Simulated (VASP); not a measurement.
Al5Sn:

```xyz
6
Lattice="5.4143 0.0000 0.0000 -2.7071 4.6889 0.0000 0.0000 0.0000 4.3224" Properties=species:S:1:pos:R:3 pbc="T T T"
Al   -1.3536    2.3445    2.1612
Al    0.0000    3.1259    0.0000
Al    2.7071    1.5630    0.0000
Al    2.7071    0.0000    2.1612
Al    1.3536    2.3445    2.1612
Sn    0.0000    0.0000    0.0000
```

The cell was built by a generator and needn't be a form met in nature.

The cell isn't the ideal one: species swapped into the CeFe5 type (P6/mmm, No. 191).

```yaml
Program: VASP 6.6.1
Task: relaxation of cell and atoms
Functional: PBE
Potentials_or_basis: VASP PAW PBE potentials, release 64 (Al, Sn_d)
Cutoff: 600 eV
k_mesh: 6 × 6 × 4
Occupations: gaussian, width 0.1 eV
Spin: no spin polarisation
```

At the start: pressure 6.5 GPa; volume 18.29 Å³/atom.

Task: How do energy, volume and symmetry change on relaxing?

Result: Over 3 steps the energy falls by 31.6 meV/atom and the volume is 19.92 Å³/atom (+8.9 %); space group P6/mmm (No. 191, to 0.05 Å).

The path:
| step | energy change (eV) | largest force (eV/Å) | pressure (GPa) | volume (Å³) |
| --- | --- | --- | --- | --- |
| 1 | 0.0000 | 0.0000 | 6.55 | 109.73 |
| 2 | -0.1800 | 0.0000 | -1.21 | 122.03 |
| 3 | -0.1896 | 0.0000 | 0.01 | 119.54 |

Final structure:
```xyz
6
Lattice="5.5554 0.0000 0.0000 -2.7777 4.8111 0.0000 0.0000 0.0000 4.4726" Properties=species:S:1:pos:R:3 pbc="T T T"
Al   -1.3888    2.4056    2.2363
Al    0.0000    3.2074    0.0000
Al    2.7777    1.6037    4.4726
Al    0.0000    4.8111    2.2363
Al    1.3888    2.4056    2.2363
Sn   -2.7777    4.8111    4.4726
```

Caveat: the k mesh is coarse (spacing up to 0.36 Å⁻¹), so the values aren't converged.

Timing: the PBE cell relaxation behind this (6 atoms in its input) took 49 s of wall time on one MPI rank of Intel Xeon 6975P-C (Granite Rapids). Launch command: `mpirun -np 1 vasp_std > vasp.out`. The host was shared with other jobs, which can slow a run.

Checking the settings:

There is a warning in the output of the VASP run above:

```
Your highest band is occupied at some k-points! Unless you are
performing a calculation for an insulator or semiconductor, without
unoccupied bands, you have included TOO FEW BANDS!! Please increase
the parameter NBANDS in file INCAR to ensure that the highest band
is unoccupied at all k-points. It is always recommended to include
a few unoccupied bands to accelerate the convergence of
molecular-dynamics runs (even for insulators or semiconductors),
since the presence of unoccupied bands improves wavefunction
prediction and helps to suppress 'band-crossings'.
```

With 18 bands the highest one wasn't always empty. A run without an empty band can't tell whether further states should be occupied, and if they should, its results are off.

So the calculation was run again with this line in the INCAR, and nothing else changed:

```
NBANDS = 26
```

The warning no longer appears.

|  | first run | second run |
| --- | --- | --- |
| relaxed volume per atom (Å³) | 19.92 | 19.91 |
| relaxed length of the first cell vector (Å) | 5.555 | 5.555 |
| relaxed length of the third cell vector (Å) | 4.473 | 4.471 |

Here the values hardly move, which could only be known by checking.

Both runs used VASP 6.6.1, the later one in a build with local bug fixes. The second took 81 s on one core of an Intel Xeon 6975P-C, on a shared host.
